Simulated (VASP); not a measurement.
# PbS in VASP: vibrations by perturbation theory with PBE

Aim: the vibrations by perturbation theory of PbS with PBE.

Program: VASP 6.6.1. These are calculated values, not measurements. Logs are shortened: lines on timing, memory, paths and dates and some standing lists are left out, and cuts for length are marked.

### Step 1. The cell of the first run

The cell holds a sheet with vacuum, 4 atoms: a = 4.247 Å, b = 4.247 Å, c = 30.913 Å, α = 90.00°, β = 90.00°, γ = 90.00°.

### Step 2. Vibrations by perturbation theory, PBE

The input, INCAR:

```
PREC = Accurate ; ENCUT = 520
EDIFF = 1E-8 ; ISMEAR = 0
SIGMA = 0.01 ; LREAL = False
LASPH = True ; NELM = 60
ALGO = Normal ; ISIF = 2
LWAVE = False ; LCHARG = True
LDIPOL = True ; IDIPOL = 3
DIPOL = 0.5 0.5 0.291 ; GGA = PE
IBRION = 8 ; NSW = 1
```

The input, KPOINTS:

```
Automatic mesh
0
Gamma
  6 6 1
```

The input, POSCAR:

```
PbS
1.0
    4.2465759410      0.0000000000      0.0000000000
    0.0000000000      4.2465759410      0.0000000000
    0.0000000000      0.0000000000     30.9134034400
Pb S
2 2
Direct
    0.0000000000      0.5000000000      0.2456163900
    0.5000000000      0.0000000000      0.3366553108
    0.0000000000      0.5000000000      0.3327042353
    0.5000000000      0.0000000000      0.2495674655
```

Potentials or basis: VASP PAW PBE potentials, release 64 (Pb_d, S).

Run with:

```console
$ cat potpaw_PBE.64/Pb_d/POTCAR potpaw_PBE.64/S/POTCAR > POTCAR
$ mpirun -np 1 vasp_std > vasp.out
```

OUTCAR:

```text
PREC = Accurate
   ENCUT = 520
   EDIFF = 1E-8
   ISMEAR = 0
   LREAL = False
   LASPH = True
   NELM = 60
   ISIF = 2
   GGA = PE
   IBRION = 8
   NSW = 1

 ion  position               nearest neighbor table
   1  0.000  0.500  0.246-   3 2.69   4 3.01   4 3.01   4 3.01   4 3.01   2 4.12   2 4.12   2 4.12
                             2 4.12
   2  0.500  0.000  0.337-   4 2.69   3 3.01   3 3.01   3 3.01   3 3.01   1 4.12   1 4.12   1 4.12
                             1 4.12
   3  0.000  0.500  0.333-   1 2.69   2 3.01   2 3.01   2 3.01   2 3.01
   4  0.500  0.000  0.250-   2 2.69   1 3.01   1 3.01   1 3.01   1 3.01

  LATTYP: Found a simple tetragonal cell.
 ALAT       =     4.2465759410
 C/A-ratio  =     7.2796068808

  Lattice vectors:

 A1 = (   4.2465759410,   0.0000000000,   0.0000000000)
 A2 = (   0.0000000000,   4.2465759410,   0.0000000000)
 A3 = (   0.0000000000,   0.0000000000,  30.9134034400)

Analysis of symmetry for initial positions (statically):
=====================================================================
 Subroutine PRICEL returns:
 Original cell was already a primitive cell.

 Routine SETGRP: Setting up the symmetry group for a
 simple tetragonal supercell.

 Subroutine GETGRP returns: Found 16 space group operations
 (whereof  4 operations were pure point group operations)
 out of a pool of 16 trial point group operations.

The static configuration has the point symmetry C_2v.
 The point group associated with its full space group is D_4h.

Analysis of symmetry for dynamics (positions and initial velocities):
=====================================================================
 Subroutine PRICEL returns:
 Original cell was already a primitive cell.

 Routine SETGRP: Setting up the symmetry group for a
 simple tetragonal supercell.

 Subroutine GETGRP returns: Found 16 space group operations
 (whereof  4 operations were pure point group operations)
 out of a pool of 16 trial point group operations.

The dynamic configuration has the point symmetry C_2v.
 The point group associated with its full space group is D_4h.

 Subroutine INISYM returns: Found 16 space group operations
 (whereof  4 operations are pure point group operations),
 and found     1 'primitive' translations

----------------------------------------------------------------------------------------

                                     Primitive cell

  volume of cell :     557.4740

  direct lattice vectors                    reciprocal lattice vectors
     4.246575941  0.000000000  0.000000000     0.235483838  0.000000000  0.000000000
     0.000000000  4.246575941  0.000000000     0.000000000  0.235483838  0.000000000
     0.000000000  0.000000000 30.913403440     0.000000000  0.000000000  0.032348428

  length of vectors
     4.246575941  4.246575941 30.913403440     0.235483838  0.235483838  0.032348428

  position of ions in fractional coordinates (direct lattice)
     0.000000000  0.500000000  0.245616390
     0.500000000  0.000000000  0.336655311
     0.000000000  0.500000000  0.332704235
     0.500000000  0.000000000  0.249567466

  ion indices of the primitive-cell ions
   primitive index   ion index
                 1           1
                 2           2
[... 118 lines left out ...]
 fundamental gap:      2.0698009472
 Fermi energy:        -2.8601119046

 k-point     1 :       0.0000    0.0000    0.0000
  band No.  band energies     occupation
      1     -19.0332      2.00000
      2     -18.9409      2.00000
      3     -18.9236      2.00000
      4     -18.9153      2.00000
      5     -18.9021      2.00000
      6     -18.8992      2.00000
[... 259 lines left out ...]
     23       2.3928      0.00000
     24       2.3928      0.00000

------------------------ aborting loop because EDIFF is reached ----------------------------------------

 vacuum level on the upper side and lower side of the slab       (xc-potential included)        -0.009        -0.009

  FORCE on cell =-STRESS in cart. coord.  units (eV):
  Direction    XX          YY          ZZ          XY          YZ          ZX
  --------------------------------------------------------------------------------------
  -------------------------------------------------------------------------------------
  Total       -0.0462513     -0.0462513     -0.0632695      0.0000000     -0.0000000      0.0000000
  in kB       -0.1329259     -0.1329259     -0.1818361      0.0000000     -0.0000000      0.0000000
  external PRESSURE =      -0.1492293 kB  Pullay stress =       0.0000000 kB

 VOLUME and BASIS-vectors are now :
 -----------------------------------------------------------------------------
  energy-cutoff  :      520.00
  volume of cell :      557.47
      direct lattice vectors                 reciprocal lattice vectors
     4.246575941  0.000000000  0.000000000     0.235483838  0.000000000  0.000000000
     0.000000000  4.246575941  0.000000000     0.000000000  0.235483838  0.000000000
     0.000000000  0.000000000 30.913403440     0.000000000  0.000000000  0.032348428

 POSITION                                       TOTAL-FORCE (eV/Angst)
 -----------------------------------------------------------------------------------
      0.00000      2.12329      7.59284         0.000000     -0.000000      0.006966
      2.12329      0.00000     10.40716        -0.000000      0.000000     -0.006966
      0.00000      2.12329     10.28502         0.000000      0.000000      0.000818
      2.12329      0.00000      7.71498         0.000000     -0.000000     -0.000818
 -----------------------------------------------------------------------------------
    total drift:                                0.000000      0.000000     -0.000026

  FREE ENERGIE OF THE ION-ELECTRON SYSTEM (eV)
  ---------------------------------------------------
  free  energy   TOTEN  =       -17.3072914992 eV

  energy  without entropy=      -17.3072914992  energy(sigma->0) =      -17.30729150

[... ionic steps 2 to 9 ...]

--------------------------------------- Ionic step       10  -------------------------------------------

------------------------ aborting loop because EDIFF is reached ----------------------------------------

[... ionic steps 11 to 11 ...]

--------------------------------------- Ionic step       12  -------------------------------------------

 Free energy of the ion-electron system (eV)
  ---------------------------------------------------
  ---------------------------------------------------
  free energy    TOTEN  =        -0.12248812 eV

  energy without entropy =       -0.12248812

------------------------ aborting loop because EDIFF is reached ----------------------------------------

 INTERNAL STRAIN TENSOR  FOR ION    3  DIRECTION 3   (eV/Angst):
 -----------------------------------------------------------------------------
    -4.42016  0.00000  0.00000
     0.00000 -4.42016  0.00000
     0.00000  0.00000-14.19268

 INTERNAL STRAIN TENSOR FOR ION    4 for displacements in x,y,z  (eV/Angst):
          X           Y           Z          XY          YZ          ZX
  --------------------------------------------------------------------------------
  x     0.00000     0.00000     0.00000     0.00000     0.00000     2.41426
  y     0.00000     0.00000     0.00000     0.00000     2.36515     0.00000
  z     4.42016     4.42016    14.19268     0.00000     0.00000     0.00000

 SECOND DERIVATIVES (NOT SYMMETRIZED)
 ------------------------------------
               1X          1Y          1Z          2X          2Y          2Z          3X          3Y          3Z          4X          4Y          4Z
  1X    -0.506400    0.000000    0.000000    0.364988    0.000000    0.000000   -0.018449    0.000000    0.000000    0.159861    0.000000    0.000000
  1Y     0.000000   -0.506400    0.000000    0.000000    0.364988    0.000000    0.000000   -0.018449    0.000000    0.000000    0.159861    0.000000
  1Z     0.000000    0.000000   -8.336325    0.000000    0.000000   -2.249924    0.000000    0.000000    7.064216    0.000000    0.000000    3.522034
  2X     0.364988    0.000000    0.000000   -0.506400    0.000000    0.000000    0.159861    0.000000    0.000000   -0.018449    0.000000    0.000000
  2Y     0.000000    0.364988    0.000000    0.000000   -0.506400    0.000000    0.000000    0.159861    0.000000    0.000000   -0.018449    0.000000
  2Z     0.000000    0.000000   -2.249924    0.000000    0.000000   -8.336325    0.000000    0.000000    3.522034    0.000000    0.000000    7.064216
  3X    -0.012574    0.000000    0.000000    0.154058    0.000000    0.000000   -1.218186    0.000000    0.000000    1.076703    0.000000    0.000000
  3Y     0.000000   -0.012574    0.000000    0.000000    0.154058    0.000000    0.000000   -1.218186    0.000000    0.000000    1.076703    0.000000
  3Z     0.000000    0.000000    4.521304    0.000000    0.000000    0.919239    0.000000    0.000000   -4.944297    0.000000    0.000000   -0.496247
  4X     0.154058    0.000000    0.000000   -0.012574    0.000000    0.000000    1.076703    0.000000    0.000000   -1.218186    0.000000    0.000000
  4Y     0.000000    0.154058    0.000000    0.000000   -0.012574    0.000000    0.000000    1.076703    0.000000    0.000000   -1.218186    0.000000
  4Z     0.000000    0.000000    0.919239    0.000000    0.000000    4.521304    0.000000    0.000000   -0.496247    0.000000    0.000000   -4.944297

 Eigenvectors and eigenvalues of the dynamical matrix
 ----------------------------------------------------

   1 f  =    7.418548 THz    46.612114 2PiTHz  247.456139 cm-1    30.680637 meV
             X         Y         Z           dx          dy          dz
      0.000000  2.123288  7.592839    -0.000000    0.000000   -0.347698
      2.123288  0.000000 10.407161     0.000000    0.000000   -0.347698
      0.000000  2.123288 10.285020    -0.000000   -0.000000    0.615716
      2.123288  0.000000  7.714980     0.000000   -0.000000    0.615716
[... 71 lines left out ...]
  12 f/i=    1.039873 THz     6.533714 2PiTHz   34.686424 cm-1     4.300567 meV
             X         Y         Z           dx          dy          dz
      0.000000  2.123288  7.592839    -0.000000    0.000000    0.615716
      2.123288  0.000000 10.407161    -0.000000    0.000000    0.615716
      0.000000  2.123288 10.285020    -0.000000    0.000000    0.347698
      2.123288  0.000000  7.714980    -0.000000    0.000000    0.347698

--------------------------------------------------------------------------------------------------------

 ELASTIC MODULI CONTR FROM IONIC RELAXATION (kBar)
 Direction    XX          YY          ZZ          XY          YZ          ZX
 --------------------------------------------------------------------------------
 XX        -138.3135   -138.3135   -165.7144      0.0000      0.0000      0.0000
 YY        -138.3135   -138.3135   -165.7144      0.0000      0.0000      0.0000
 ZZ        -165.7144   -165.7144   -323.6711      0.0000      0.0000      0.0000
 XY           0.0000      0.0000      0.0000      0.0000      0.0000      0.0000
 YZ           0.0000      0.0000      0.0000      0.0000    -23.4837      0.0000
 ZX           0.0000      0.0000      0.0000      0.0000      0.0000    -23.6459
 --------------------------------------------------------------------------------

 vacuum level on the upper side and lower side of the slab         1.780         1.779
```

It took 45 min on 1 thread of Oxide Virtual Turin-like, shared host; peak memory 1 GiB.

Results:

- Highest phonon frequency at Γ, LO-TO splitting left out: 247 cm⁻¹
- Most unstable mode: 35i cm⁻¹

Phonon frequencies in cm⁻¹ (negative: imaginary):
| q point | frequencies |
| --- | --- |
| (0.000, 0.000, 0.000) | -35 0 0 34 34 37 37 62 140 140 205 247 |

Caveat: some modes are imaginary; spin-orbit coupling is left out, which moves the levels of the heavy elements.

Follow-up:

A setting needs another look in the VASP run above. The input combines linear response with the dipole correction (LDIPOL). VASP 6.6.1 accepts that, but its response along the slab's normal is then wrong, which can show as a false mode. The response step should run without the correction, or use finite differences.

The run was repeated with LDIPOL, IDIPOL and DIPOL removed from the response step, and nothing else changed.

|  | first run | second run |
| --- | --- | --- |
| lowest mode of the calculated cell (cm⁻¹) | -35 | 0 |
| highest mode of the calculated cell (cm⁻¹) | 247 | 260 |

A negative frequency stands for an imaginary one. With the change the lowest mode rises by 35 cm⁻¹ and the highest mode rises by 13 cm⁻¹ (5.3 %). As far as this setting goes, the second run's values are the better ones. The other settings and the input cell are as before, and weren't tested.

Both runs used VASP 6.6.1, the later one in a build with local bug fixes that don't change this comparison. The second took 20 min on one core of an Intel Xeon 6975P-C, on a shared host.
